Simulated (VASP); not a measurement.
# NaB (Pm-3m) in VASP: notebook

The runs below take NaB through single point, relaxation of cell and atoms, with PBE.

All numbers are computed with VASP 6.6.1; they aren't measurements. Logs are shortened: lines on timing, memory, paths and dates and some standing lists are left out, and cuts for length are marked.

## 1. The cell of the first run

Symmetry: Pm-3m, No. 221, cubic system. Conventional cell: a = 3.139 Å, b = 3.139 Å, c = 3.139 Å, α = 90.00°, β = 90.00°, γ = 90.00°. Within 3.6 Å of Na (site symmetry m-3m) lie 8 B at 2.72 Å and 6 Na at 3.14 Å. B (site symmetry m-3m) has 8 Na at 2.72 Å and 6 B at 3.14 Å within 3.6 Å.

## 2. Single point, PBE

INCAR

```
PREC = Accurate
ENCUT = 520
EDIFF = 1E-6
ISMEAR = 0
SIGMA = 0.1
LREAL = False
LASPH = True
NELM = 100
ALGO = Normal
ISIF = 2
LWAVE = False
LCHARG = False
GGA = PE
NBANDS = 12
```

KPOINTS

```
regular mesh
0
Gamma
  18 18 18
```

POSCAR

```
NaB
1.0
    3.1390799138      0.0000000000      0.0000000000
    0.0000000000      3.1390799138      0.0000000000
    0.0000000000      0.0000000000      3.1390799138
Na B
1 1
Direct
    0.5000000000      0.5000000000      0.5000000000
    0.0000000000      0.0000000000      0.0000000000
```

Potentials or basis: VASP PAW PBE potentials, release 64 (Na_pv, B).

The run is started by

```bash
$ cat potpaw_PBE.64/Na_pv/POTCAR potpaw_PBE.64/B/POTCAR > POTCAR
$ mpirun -np 1 vasp_std > vasp.out
```

OUTCAR:

```text
PREC = Accurate
   ENCUT = 520
   EDIFF = 1E-6
   ISMEAR = 0
   LREAL = False
   LASPH = True
   NELM = 100
   ISIF = 2
   GGA = PE

 ion  position               nearest neighbor table
   1  0.500  0.500  0.500-
   2  0.000  0.000  0.000-

  LATTYP: Found a simple cubic cell.
 ALAT       =     3.1390799138

  Lattice vectors:

 A1 = (   3.1390799138,   0.0000000000,   0.0000000000)
 A2 = (   0.0000000000,   3.1390799138,   0.0000000000)
 A3 = (   0.0000000000,   0.0000000000,   3.1390799138)

Analysis of symmetry for initial positions (statically):
=====================================================================
 Subroutine PRICEL returns:
 Original cell was already a primitive cell.

 Routine SETGRP: Setting up the symmetry group for a
 simple cubic supercell.

 Subroutine GETGRP returns: Found 48 space group operations
 (whereof 48 operations were pure point group operations)
 out of a pool of 48 trial point group operations.

The static configuration has the point symmetry O_h .

Analysis of symmetry for dynamics (positions and initial velocities):
=====================================================================
 Subroutine PRICEL returns:
 Original cell was already a primitive cell.

 Routine SETGRP: Setting up the symmetry group for a
 simple cubic supercell.

 Subroutine GETGRP returns: Found 48 space group operations
 (whereof 48 operations were pure point group operations)
 out of a pool of 48 trial point group operations.

The dynamic configuration has the point symmetry O_h .

 Subroutine INISYM returns: Found 48 space group operations
 (whereof 48 operations are pure point group operations),
 and found     1 'primitive' translations

----------------------------------------------------------------------------------------

                                     Primitive cell

  volume of cell :      30.9319

  direct lattice vectors                    reciprocal lattice vectors
     3.139079914  0.000000000  0.000000000     0.318564684  0.000000000  0.000000000
     0.000000000  3.139079914  0.000000000     0.000000000  0.318564684  0.000000000
     0.000000000  0.000000000  3.139079914     0.000000000  0.000000000  0.318564684

  length of vectors
     3.139079914  3.139079914  3.139079914     0.318564684  0.318564684  0.318564684

[... 86 lines left out ...]
   ISIF   =      2    stress and relaxation
   ISYM   =      2    0-nonsym 1-usesym 2-fastsym
   POTIM  = 0.5000    time-step for ionic-motion
   TEBEG  =    0.0;   TEEND  =   0.0 temperature during run
   PSTRESS=    0.0 pullay stress
   NELECT =      10.0000    total number of electrons
   NUPDOWN=      -1.0000    fix difference up-down
   EMIN   =  10.00;   EMAX   =-10.00  energy-range for DOS
   EFERMI =   0.00;   METHOD = LEGACY
   ISMEAR =     0;   SIGMA  =   0.10  broadening in eV -4-tet -1-fermi 0-gaus
   EFERMI_NEDOS =   21; number of points for ismear=-14 and -15
   IALGO  =     38    algorithm
   IMIX   =      4    mixing-type and parameters
     AMIX     =   0.40;   BMIX     =  1.00
     AMIX_MAG =   1.60;   BMIX_MAG =  1.00
  volume/ion in A,a.u.               =      15.47       104.37
  Fermi-wavevector in a.u.,A,eV,Ry     =   1.123585  2.123267 17.176572  1.262442
  Thomas-Fermi vector in A             =   2.260252
   LORBIT       =      0    0 simple, 1 ext, 2 COOP (PROOUT), +10 PAW based schemes
   GGA     = PE    functional components
   LHFCALC =     F    Hartree Fock is set to
   AEXX    =    0.0000 exact exchange contribution
   IVDW    =     0    specifies the selected vdW correction
   LEPSILON=     F    determine dielectric tensor
   LRPA    =     F    only Hartree local field effects (RPA)
 non-spin polarized calculation
 Gauss-broadening in eV      SIGMA  =   0.10
  energy-cutoff  :      520.00
  volume of cell :       30.93
 maximum number of plane-waves:       860
 NGX is ok and might be reduce to    24
   NGX = 11   NGY = 11   NGZ = 11

 number of electron      10.0000015 magnetization

 Free energy of the ion-electron system (eV)
  ---------------------------------------------------
  ext. energy  EPLUGINS =         0.00000000
  ---------------------------------------------------
  free energy    TOTEN  =        -4.82005369 eV

  energy without entropy =       -4.81430863  energy(sigma->0) =       -4.81718116

 E-fermi :   1.7490     XC(G=0):  -9.1845

 val. band max:        1.7489856712   @ k =   0.4444   0.3889   0.2778
 cond. band min:       1.7641279357   @ k =   0.2778   0.1667   0.1667
 fundamental gap:      0.0151422645
 Fermi energy:         1.7490115871

 k-point     1 :       0.0000    0.0000    0.0000
  band No.  band energies     occupation
      1     -21.0898      2.00000
      2     -21.0898      2.00000
      3     -21.0898      2.00000
      4      -6.1066      2.00000
      5       4.7264      0.00000
      6       4.7264      0.00000
      7       4.7264      0.00000
      8      10.3770      0.00000
      9      10.3770      0.00000
     10      10.8569      0.00000
     11      20.3888      0.00000
     12      20.3888      0.00000
[... 331 lines left out ...]
 k-point    24 :       0.3333    0.1111    0.0000
  band No.  band energies     occupation
      1     -21.1826      2.00000
      2     -21.0945      2.00000
      3     -21.0794      2.00000
      4      -4.6774      2.00000
      5       0.5820      2.00000
      6       4.4260      0.00000
      7       5.2210      0.00000
      8      12.0367      0.00000
      9      12.1978      0.00000
     10      13.6332      0.00000
     11      15.9224      0.00000
     12      16.8835      0.00000

 [... further k-points ...]

------------------------ aborting loop because EDIFF is reached ----------------------------------------

  FORCE on cell =-STRESS in cart. coord.  units (eV):
  Direction    XX          YY          ZZ          XY          YZ          ZX
  --------------------------------------------------------------------------------------
  -------------------------------------------------------------------------------------
  Total        0.0098469      0.0098469      0.0098469      0.0000000      0.0000000      0.0000000
  in kB        0.5100398      0.5100398      0.5100398      0.0000000      0.0000000      0.0000000
  external PRESSURE =       0.5100398 kB  Pullay stress =       0.0000000 kB

 VOLUME and BASIS-vectors are now :
 -----------------------------------------------------------------------------
  energy-cutoff  :      520.00
  volume of cell :       30.93
      direct lattice vectors                 reciprocal lattice vectors
     3.139079914  0.000000000  0.000000000     0.318564684  0.000000000  0.000000000
     0.000000000  3.139079914  0.000000000     0.000000000  0.318564684  0.000000000
     0.000000000  0.000000000  3.139079914     0.000000000  0.000000000  0.318564684

 POSITION                                       TOTAL-FORCE (eV/Angst)
 -----------------------------------------------------------------------------------
      1.56954      1.56954      1.56954         0.000000      0.000000      0.000000
      0.00000      0.00000      0.00000         0.000000      0.000000      0.000000
 -----------------------------------------------------------------------------------
    total drift:                                0.000000      0.000000     -0.000000

  FREE ENERGIE OF THE ION-ELECTRON SYSTEM (eV)
  ---------------------------------------------------
  free  energy   TOTEN  =        -4.8200536866 eV

  energy  without entropy=       -4.8143086331  energy(sigma->0) =       -4.81718116
```

It took 12 s on 1 thread of Intel Xeon 6975P-C (Granite Rapids), shared host; peak memory 0.18 GiB.

Results:

```
Free energy            : -4.8201 eV
Pressure               : 0.1 GPa
Band gap on the k mesh : zero (band 5 reaches 4.73 eV, above the bottom of band 6 at 0.72 eV)
```

## 3. Single point, PBE

INCAR

```
SYSTEM = NaB
  PREC = Accurate
  ENCUT = 520
  EDIFF = 1E-6
  ISMEAR = 0
  SIGMA = 0.2
  LREAL = .False.
  LASPH = .True.
  NELM = 80
  ALGO = Normal
  ISIF = 2
  LWAVE = .False.
  LCHARG = .False.
  GGA = PE
  NBANDS = 30
```

KPOINTS

```
Automatic mesh
0
Gamma
  8 4 4
  0 0 0
```

POSCAR

```
NaB
1.0
    0.0000000000      0.0000000000      3.1390799138
    6.2781598276      0.0000000000      0.0000000000
    0.0000000000      6.2781598276      0.0000000000
Na B
4 4
Direct
    0.5000000000      0.2500000000      0.2500000000
    0.5000000000      0.2500000000      0.7500000000
    0.5000000000      0.7500000000      0.2500000000
    0.5000000000      0.7500000000      0.7500000000
    0.0000000000      0.0000000000      0.5000000000
    0.0000000000      0.0000000000      1.0000000000
    0.0000000000      0.5000000000      0.5000000000
    0.0000000000      0.5000000000      1.0000000000
```

Potentials or basis: VASP PAW PBE potentials, release 64 (Na_pv, B).

The run is started by

```bash
$ cat potpaw_PBE.64/Na_pv/POTCAR potpaw_PBE.64/B/POTCAR > POTCAR
$ mpirun -np 1 vasp_std > vasp.out
```

Wall time 27 s (1 thread of Intel Xeon 6975P-C (Granite Rapids), shared host); peak memory 0.26 GiB.

The run converged. Its results:

| Property | Result |
| --- | --- |
| Free energy | -19.3068 eV |
| Pressure | 0.1 GPa |
| Band gap on the k mesh | zero (band 20 reaches 2.57 eV, above the bottom of band 21 at 0.73 eV) |

Levels at points of the mesh, in eV from the Fermi level:
```tsv
k point	band 17	band 18	band 19	band 20	band 21	band 22	band 23	band 24
(0.00, 0.00, 0.00)	-2.70	-2.70	-1.04	-1.04	2.96	2.96	2.96	3.54
(0.50, 0.00, 0.00)	-2.36	-1.04	-1.04	-1.04	-1.04	-0.06	-0.06	-0.06
(0.00, 0.50, 0.00)	-2.01	-2.01	-0.08	-0.08	1.14	1.14	3.23	3.23
(0.50, 0.50, 0.00)	-2.01	-2.01	-0.61	-0.61	-0.61	-0.61	1.14	1.14
(0.00, 0.50, 0.50)	0.37	0.37	0.37	0.37	0.53	0.53	0.53	0.53
(0.50, 0.50, 0.50)	-1.42	-1.42	-1.42	-1.42	1.35	1.35	1.35	1.35
```

## 4. Relaxation of cell and atoms, PBE

This run uses another cell than the first one, of 23.43 Å³/atom, 1.515 times its volume.

INCAR

```
SYSTEM = NaB
PREC = Accurate ; ENCUT = 600
EDIFF = 1E-7 ; ISMEAR = 0
SIGMA = 0.1 ; LREAL = .False.
LASPH = .True. ; NELM = 120
ALGO = Normal ; ISIF = 3
LWAVE = .False. ; LCHARG = .False.
GGA = PE ; IBRION = 2
NSW = 90 ; EDIFFG = -0.04
GGA_COMPAT = .False. ; NELMIN = 4
```

KPOINTS

```
regular mesh
0
Gamma
  6 6 6
  0 0 0
```

POSCAR

```
NaB
1.0
    3.6053803400      0.0000000000      0.0000000000
    0.0000000000      3.6053803400      0.0000000000
    0.0000000000      0.0000000000      3.6053803400
Na B
1 1
Direct
    0.5000000000      0.5000000000      0.5000000000
    0.0000000000      0.0000000000      0.0000000000
```

Potentials or basis: VASP PAW PBE potentials, release 64 (Na_sv, B).

The run is started by

```bash
$ cat potpaw_PBE.64/Na_sv/POTCAR potpaw_PBE.64/B/POTCAR > POTCAR
$ mpirun -np 1 vasp_std > vasp.out
```

Wall time 23 s (1 thread of Intel Xeon Platinum 8559C (Emerald Rapids), shared host); peak memory 0.16 GiB.

The run converged, but its numbers aren't listed here, since they failed a check.

Caveat: the cutoff lies under the usual one of these potentials, which adds a basis-set error; the volume moved by over 15 % at a fixed basis, so the end points are rough.

The «fundamental gap» in VASP's log is the distance between the sampled levels on either side of the Fermi energy, which even a metal has on a finite mesh.

Checking the settings:

A setting needs another look in one of the VASP runs behind these results (NaB, PBE, 6×6×6 mesh, Na_sv). ENCUT = 600 eV lies below the default cutoff (ENMAX) of the Na_sv potential. An incomplete basis shows most in the stress, where it acts as a false pressure (Pulay stress), and so also in a relaxed cell. The usual choice for stresses is about 1.3 times the largest ENMAX.

The run was repeated with this line in the INCAR, and nothing else changed:

```
ENCUT = 840
```

|  | first run | second run |
| --- | --- | --- |
| relaxed volume per atom (Å³) | 15.57 | 15.40 |

With the change the relaxed volume per atom shrinks by 0.17 Å³ (1.1 %). As far as this setting goes, the second run's values are the better ones. But the second run ends far from its input cell, whose plane waves it kept, so it should be relaxed again from there. The other settings and the input cell are as before, and weren't tested.

Both runs used VASP 6.6.1, the later one in a build with local bug fixes that don't change this comparison. The second took 39 s on one core of an Intel Xeon 6975P-C, on a shared host.
